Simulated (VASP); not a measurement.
# Ti2BN (P1) in VASP: relaxation of cell and atoms with PBE

Aim: the relaxation of cell and atoms of Ti2BN with PBE.

Program: VASP 6.6.1. These are calculated values, not measurements. Logs are shortened: lines on timing, memory, paths and dates and some standing lists are left out, and cuts for length are marked.

## Step 1: The crystal as given

The typed cell holds 8 atoms: a = 8.772 Å, b = 8.699 Å, c = 3.044 Å, α = 92.02°, β = 87.65°, γ = 159.61°.

The cell was built by a generator and needn't be a form met in nature.

## Step 2: Relaxation of cell and atoms, PBE

INCAR reads:

```
SYSTEM = Ti2BN
PREC = Normal
ENCUT = 520
EDIFF = 1E-5
ISMEAR = 0
SIGMA = 0.15
LREAL = Auto
LASPH = .TRUE.
NELM = 80
ALGO = Fast
ISIF = 3
LWAVE = .FALSE.
LCHARG = .FALSE.
GGA = PE
IBRION = 2
NSW = 110
EDIFFG = -0.03
ISYM = 0
KPAR = 4
```

KPOINTS reads:

```
regular mesh
0
G
  7 7 7
  0 0 0
```

POSCAR reads:

```
Ti2BN
1.0
    1.6489695100     -8.6138925500      0.1800113800
    1.4441134000      8.5765353000     -0.1535621100
    0.0253982900     -0.0584128100      3.0435290300
Ti B N
4 2 2
Direct
    0.6901757700      0.2982989600      0.2727430200
    0.0740751100      0.9310615200      0.7282636600
    0.2912257700      0.6780850100      0.7290877400
    0.9347958600      0.0875951100      0.2647956400
    0.5135906700      0.4566396700      0.2438435400
    0.4868063300      0.5410796200      0.7554325200
    0.1874370200      0.8144815600      0.7452265900
    0.7810203500      0.1597657100      0.2683658900
```

Potentials or basis: VASP PAW PBE potentials, release 64 (Ti_sv, B, N).

Started as:

```console
cat potpaw_PBE.64/Ti_sv/POTCAR potpaw_PBE.64/B/POTCAR potpaw_PBE.64/N/POTCAR > POTCAR
mpirun -np 4 vasp_std > vasp.out
```

OUTCAR:

```text
SYSTEM = Ti2BN
   PREC = Normal
   ENCUT = 520
   EDIFF = 1E-5
   ISMEAR = 0
   LREAL = Auto
   LASPH = .TRUE.
   NELM = 80
   ISIF = 3
   GGA = PE
   IBRION = 2
   NSW = 110
   EDIFFG = -0.03
   ISYM = 0

 ion  position               nearest neighbor table
   1  0.690  0.298  0.273-   8 1.97   7 2.08   7 2.14   7 2.23   7 2.25   3 2.83   3 2.88   3 2.91

   2  0.074  0.931  0.728-   7 1.98   5 2.21   5 2.28   6 2.29   6 2.30   5 2.34   5 2.35
   3  0.291  0.678  0.729-   8 2.04   7 2.06   8 2.14   8 2.25   8 2.27   4 2.81   1 2.83   1 2.88
                             1 2.91
   4  0.935  0.088  0.265-   8 1.95   6 2.30   6 2.32   6 2.33   5 2.35   6 2.37   5 2.40   3 2.81

   5  0.514  0.457  0.244-   6 1.80   6 1.80   2 2.21   2 2.28   2 2.34   2 2.35   4 2.35   4 2.40

   6  0.487  0.541  0.755-   5 1.80   5 1.80   2 2.29   4 2.30   2 2.30   4 2.32   4 2.33   4 2.37

   7  0.187  0.814  0.745-   2 1.98   3 2.06   1 2.08   1 2.14   1 2.23   1 2.25
   8  0.781  0.160  0.268-   4 1.95   1 1.97   3 2.04   3 2.14   3 2.25   3 2.27

IMPORTANT INFORMATION: All symmetrisations will be switched off!
NOSYMM: (Re-)initialisation of all symmetry stuff for point group C_1.

----------------------------------------------------------------------------------------

                                     Primitive cell

  volume of cell :      80.8671

  direct lattice vectors                    reciprocal lattice vectors
     1.648969510 -8.613892550  0.180011380     0.322676974 -0.054399120 -0.003736797
     1.444113400  8.576535300 -0.153562110     0.324063853  0.062004351 -0.001514301
     0.025398290 -0.058412810  3.043529030    -0.002734194  0.006345916  0.328710558

  length of vectors
     8.772151926  8.698620729  3.044195474     0.327251673  0.329945773  0.328783177

  position of ions in fractional coordinates (direct lattice)
     0.690175770  0.298298960  0.272743020
     0.074075110  0.931061520  0.728263660
     0.291225770  0.678085010  0.729087740
     0.934795860  0.087595110  0.264795640
     0.513590670  0.456639670  0.243843540
     0.486806330  0.541079620  0.755432520
     0.187437020  0.814481560  0.745226590
     0.781020350  0.159765710  0.268365890

  ion indices of the primitive-cell ions
   primitive index   ion index
                 1           1
                 2           2
                 3           3
                 4           4
                 5           5
                 6           6
                 7           7
                 8           8

----------------------------------------------------------------------------------------

 KPOINTS: regular mesh

Automatic generation of k-mesh.
 Grid dimensions read from file:
[... 88 lines left out ...]
  Thomas-Fermi vector in A             =   2.623973
   LORBIT       =      0    0 simple, 1 ext, 2 COOP (PROOUT), +10 PAW based schemes
   GGA     = PE    functional components
   LHFCALC =     F    Hartree Fock is set to
   AEXX    =    0.0000 exact exchange contribution
   IVDW    =     0    specifies the selected vdW correction
   LEPSILON=     F    determine dielectric tensor
   LRPA    =     F    only Hartree local field effects (RPA)
 conjugate gradient relaxation of ions
 non-spin polarized calculation
 RMM-DIIS sequential band-by-band and
 Gauss-broadening in eV      SIGMA  =   0.15
  energy-cutoff  :      520.00
  volume of cell :       80.87
 maximum number of plane-waves:      2195
   NGX = 33   NGY = 33   NGZ = 11

--------------------------------------- Ionic step        1  -------------------------------------------

 number of electron      63.9999993 magnetization

 Free energy of the ion-electron system (eV)
  ---------------------------------------------------
  entropy T*S    EENTRO =        -0.03005679
  ext. energy  EPLUGINS =         0.00000000
  ---------------------------------------------------
  free energy    TOTEN  =       -71.60973356 eV

  energy without entropy =      -71.57967677  energy(sigma->0) =      -71.59470516

------------------------ aborting loop because EDIFF is reached ----------------------------------------

  FORCE on cell =-STRESS in cart. coord.  units (eV):
  Direction    XX          YY          ZZ          XY          YZ          ZX
  --------------------------------------------------------------------------------------
  -------------------------------------------------------------------------------------
  Total        3.6656302      3.9718975     -0.2970490      1.2945228      2.3337663     -2.0735279
  in kB       72.6251679     78.6930779     -5.8852724     25.6476871     46.2376620    -41.0816977
  external PRESSURE =      48.4776578 kB  Pullay stress =       0.0000000 kB
[... 71 lines left out ...]
--------------------------------------- Ionic step        3  -------------------------------------------

 number of electron      64.0000005 magnetization

 E-fermi :   9.7398     XC(G=0): -12.4544

 val. band max:        9.7359408887   @ k =   0.2857  -0.2857   0.1429
 cond. band min:       9.7410043618   @ k =  -0.1429   0.2857  -0.0000
 fundamental gap:      0.0050634730
 Fermi energy:         9.7397850573

 k-point     1 :       0.0000    0.0000    0.0000
  band No.  band energies     occupation
      1     -47.9368      2.00000
      2     -47.8614      2.00000
      3     -46.9317      2.00000
      4     -46.8931      2.00000
      5     -24.2241      2.00000
      6     -24.1965      2.00000
[... 1010 lines left out ...]
  FREE ENERGIE OF THE ION-ELECTRON SYSTEM (eV)
  ---------------------------------------------------
  free  energy   TOTEN  =       -71.9208837594 eV

  energy  without entropy=      -71.8861634187  energy(sigma->0) =      -71.90352359

[... ionic steps 4 to 12 ...]

--------------------------------------- Ionic step       13  -------------------------------------------

 number of electron      63.9999994 magnetization

------------------------ aborting loop because EDIFF is reached ----------------------------------------
[... 79 lines left out ...]
--------------------------------------- Ionic step       15  -------------------------------------------

 number of electron      63.9999995 magnetization

 Free energy of the ion-electron system (eV)
  ---------------------------------------------------
  entropy T*S    EENTRO =        -0.03290475
  ext. energy  EPLUGINS =         0.00000000
  ---------------------------------------------------
  free energy    TOTEN  =       -72.02749463 eV

  energy without entropy =      -71.99458988  energy(sigma->0) =      -72.01104226

 E-fermi :  10.0520     XC(G=0): -12.5930

 val. band max:       10.0457090997   @ k =  -0.1429   0.2857  -0.0000
 cond. band min:      10.0535166782   @ k =   0.1429   0.1429  -0.0000
 fundamental gap:      0.0078075785
 Fermi energy:        10.0519784065

 k-point     1 :       0.0000    0.0000    0.0000
  band No.  band energies     occupation
      1     -47.5889      2.00000
      2     -47.5093      2.00000
      3     -46.5527      2.00000
      4     -46.5081      2.00000
      5     -23.8848      2.00000
      6     -23.8587      2.00000
[... 1010 lines left out ...]
  FREE ENERGIE OF THE ION-ELECTRON SYSTEM (eV)
  ---------------------------------------------------
  free  energy   TOTEN  =       -72.0274946297 eV

  energy  without entropy=      -71.9945898824  energy(sigma->0) =      -72.01104226

 reached required accuracy - stopping structural energy minimisation
```

OSZICAR:

```text
N       E                     dE             d eps       ncg     rms          rms(c)
DAV:   1     0.882723310261E+03    0.88272E+03   -0.31804E+04 13080   0.209E+03
DAV:   2     0.628376340717E+02   -0.81989E+03   -0.79847E+03 13072   0.628E+02
DAV:   3    -0.776033048836E+02   -0.14044E+03   -0.13692E+03 20218   0.214E+02
[... 295 lines left out ...]
RMM:   3    -0.720274283651E+02   -0.10841E-03   -0.20390E-03 18864   0.346E-01    0.324E-02
RMM:   4    -0.720274665427E+02   -0.38178E-04   -0.60932E-04 20970   0.164E-01    0.268E-02
RMM:   5    -0.720274744881E+02   -0.79453E-05   -0.28089E-04 18855   0.923E-02    0.111E-02
RMM:   6    -0.720274884899E+02   -0.14002E-04   -0.18000E-04 16781   0.592E-02    0.740E-03
RMM:   7    -0.720274946297E+02   -0.61398E-05   -0.84174E-05 14395   0.446E-02
  15 F= -.72027495E+02 E0= -.72011042E+02  d E =-.331001E-03
```

CONTCAR:

```text
Ti2BN
   1.00000000000000
     1.5695943757991189   -8.6109509092397243   -0.0032280214666500
     1.5726823698374848    8.6108019357964221    0.0036815299191807
     0.0001469306044799   -0.0000033060984224    3.0142615849219561
  Ti              B               N
     4     2     2
Direct
     0.6865183807255636    0.3024677318842628    0.2517201477390621
     0.0674094650860434    0.9240590476197545    0.7510746222779284
     0.3023195017338782    0.6883071265634084    0.7510229819716924
     0.9232559286035217    0.0686180236322898    0.2502993833819398
     0.5226858574806709    0.4693364510844686    0.2506371851230031
     0.4682925166790984    0.5235827535676362    0.7502966086302181
     0.1828094943757341    0.8058132231372598    0.7513033278158318
     0.8058357353154886    0.1848228025109137    0.2514043430603268

  0.00000000E+00  0.00000000E+00  0.00000000E+00
  0.00000000E+00  0.00000000E+00  0.00000000E+00
  0.00000000E+00  0.00000000E+00  0.00000000E+00
  0.00000000E+00  0.00000000E+00  0.00000000E+00
  0.00000000E+00  0.00000000E+00  0.00000000E+00
  0.00000000E+00  0.00000000E+00  0.00000000E+00
  0.00000000E+00  0.00000000E+00  0.00000000E+00
  0.00000000E+00  0.00000000E+00  0.00000000E+00
```

It took 32 min on 4 MPI ranks of Intel Xeon 6975P-C (Granite Rapids), shared host; peak memory 0.45 GiB.

Results:

| Quantity | Value |
| --- | --- |
| Free energy | -72.0275 eV |
| Relaxed volume | 10.19 Å³/atom |
| Relaxed cell | a = 8.753 Å, b = 8.753 Å, c = 3.014 Å, α = 89.98°, β = 90.02°, γ = 159.32° |
| Space group after relaxing (to 0.05 Å) | Cmcm (No. 63) |
| Energy gained by relaxing | 52.2 meV/atom |
| Ionic steps | 15 |
| Pressure after relaxing | 0.0 GPa |
| Largest force after relaxing | 0.018 eV/Å |
| Band gap on the k mesh | none (metal or under the smearing width) |

Forces in eV/Å, atoms in the order of the input:
```
Ti   0.012 -0.008 -0.011
Ti  -0.006 -0.005 -0.010
Ti   0.001  0.006  0.005
Ti  -0.006  0.005  0.008
B   -0.008  0.002  0.000
B   -0.003  0.001  0.013
N    0.016  0.004  0.003
N   -0.006 -0.004 -0.008
```

Step by step:
```tsv
step	energy change (eV)	largest force (eV/Å)	pressure (GPa)	volume (Å³)
1	0.0000	1.7410	4.85	80.87
2	0.0955	0.4905	-7.78	84.45
3	-0.3112	0.4662	-5.78	83.75
4	-0.3755	0.6303	3.45	80.54
5	-0.3918	0.4677	0.53	81.51
6	-0.4114	0.1431	0.24	81.56
7	-0.4117	0.1514	0.23	81.56
8	-0.4148	0.0825	-0.36	81.73
9	-0.4151	0.0778	-0.62	81.81
10	-0.4164	0.0751	0.36	81.45
11	-0.4165	0.0701	0.30	81.50
12	-0.4173	0.0457	0.07	81.54
13	-0.4173	0.0600	-0.07	81.57
14	-0.4174	0.0440	-0.01	81.55
15	-0.4178	0.0183	0.01	81.56
```

Final structure:
```xyz
8
Lattice="1.5696 -8.6110 -0.0032 1.5727 8.6108 0.0037 0.0001 0.0000 3.0143" Properties=species:S:1:pos:R:3 pbc="T T T"
Ti    1.5533   -3.3071    0.7576
Ti    1.5592    7.3764    2.2671
Ti    1.5571    3.3236    2.2653
Ti    1.5571   -7.3593    0.7517
B     1.5586   -0.4595    0.7555
B     1.5586    0.4760    2.2620
N     1.5543    5.3645    2.2670
N     1.5555   -5.3475    0.7559
```

The «fundamental gap» in VASP's log is the distance between the sampled levels on either side of the Fermi energy, which even a metal has on a finite mesh.

Refining the calculation:

There is a warning in the output of the VASP run above:

```
You have a (more or less) 'small supercell' and for smaller cells
it is recommended to use the reciprocal-space projection scheme!
The real-space optimization is not efficient for small cells and it
is also less accurate ...
Therefore, set LREAL=.FALSE. in the INCAR file.
```

LREAL = Auto evaluates the projectors on a real-space grid. That approximation is meant to save time in large cells, and LREAL = .FALSE. avoids its error.

So the calculation was run again with this line in the INCAR, all else as before:

```
LREAL = .FALSE.
```

The warning no longer appears.

|  | first run | second run |
| --- | --- | --- |
| energy per atom, σ → 0 (eV) | -9.0014 | -9.0011 |
| relaxed volume per atom (Å³) | 10.19 | 10.20 |
| relaxed length of the first cell vector (Å) | 8.753 | 8.755 |
| relaxed length of the second cell vector (Å) | 8.753 | 8.754 |
| relaxed length of the third cell vector (Å) | 3.014 | 3.015 |

Here the values hardly move, which could only be known by checking.

Both runs used VASP 6.6.1, the later one in a build with local bug fixes. The second took 169 min on one core of an Intel Xeon Platinum 8375C, on a shared host.
